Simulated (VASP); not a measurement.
Crystal: Ga2PN.

```
Ga P N
1.0
    -2.59392    2.55532    4.98411
     2.57669   -2.55232    4.97380
     2.54532    2.50372   -4.98258
Ga P N
4 2 2
Direct
  0.58628 0.63152 0.45041
  0.19053 0.11984 0.55905
  0.86272 0.41930 0.04010
  0.37424 0.80710 0.92044
  0.98872 0.00319 0.98630
  0.75680 0.25672 0.50978
  0.48791 0.50443 0.99183
  0.23301 0.74955 0.49123
```

The cell was built by a generator and needn't be a form met in nature.

```yaml
Program: VASP 6.6.1
Task: relaxation of cell and atoms
Functional: PBE
Potentials_or_basis: VASP PAW PBE potentials, release 64 (Ga_d, P, N)
Cutoff: 520 eV
k_mesh: 5 × 5 × 5
Occupations: gaussian, width 0.05 eV
Spin: no spin polarisation
```

At the start: pressure -1.5 GPa; volume 16.13 Å³/atom.

Where does the relaxation end?

Over 15 steps the energy falls by 40.5 meV/atom and the volume is 15.77 Å³/atom (-2.2 %); space group I-42d (No. 122, to 0.05 Å).

Step by step:
```
step  energy change (eV)  largest force (eV/Å)  pressure (GPa)  volume (Å³)
   1              0.0000                1.3993           -1.47       129.00
   2             -0.2815                0.4718           -0.02       126.23
   3             -0.2832                0.4235           -0.09       126.02
   4             -0.3115                0.2299            0.45       125.62
   5             -0.3124                0.2262            0.47       125.55
   6             -0.3202                0.0879           -0.35       126.35
   7             -0.3203                0.0896           -0.32       126.40
   8             -0.3204                0.0942           -0.52       126.51
   9             -0.3204                0.1042           -0.15       126.44
  10             -0.3204                0.0934           -0.36       126.49
  11             -0.3227                0.0644            0.02       126.05
  12             -0.3229                0.0611            0.41       125.93
  13             -0.3228                0.0860            0.03       125.98
  14             -0.3229                0.0561            0.21       125.95
  15             -0.3238                0.0256            0.16       126.18
```

Final structure:
```
Ga P N
1.0
    -2.52252    2.52656    4.95170
     2.52451   -2.52376    4.95161
     2.52163    2.52330   -4.95030
Ga P N
4 2 2
Direct
  0.56606 0.62443 0.43716
  0.17980 0.12411 0.55127
  0.87209 0.43116 0.05052
  0.37218 0.81662 0.93605
  0.99749 0.99884 0.99359
  0.74738 0.24868 0.49314
  0.49764 0.49920 0.99399
  0.24755 0.74862 0.49342
```

Time and hardware: the PBE cell relaxation behind this (8 atoms in its input) took 5.2 min of wall time on 4 MPI ranks of Intel Xeon 6975P-C (Granite Rapids). Launch command: `mpirun -np 4 vasp_std > vasp.out`. The host was shared with other jobs.

Follow-up:

There is a warning in the output of the VASP run above:

```
You have a (more or less) 'small supercell' and for smaller cells
it is recommended to use the reciprocal-space projection scheme!
The real-space optimization is not efficient for small cells and it
is also less accurate ...
Therefore, set LREAL=.FALSE. in the INCAR file.
```

LREAL = Auto evaluates the projectors on a real-space grid. That approximation is meant to save time in large cells, and LREAL = .FALSE. avoids its error.

So the calculation was run again with this line in the INCAR, and nothing else changed:

```
LREAL = .FALSE.
```

The warning no longer appears.

|  | first run | second run |
| --- | --- | --- |
| relaxed volume per atom (Å³) | 15.77 | 15.77 |

Here the values hardly move, which could only be known by checking.

Both runs used VASP 6.6.1, the later one in a build with local bug fixes. The second took 20 min on one core of an Intel Xeon 6975P-C, on a shared host.
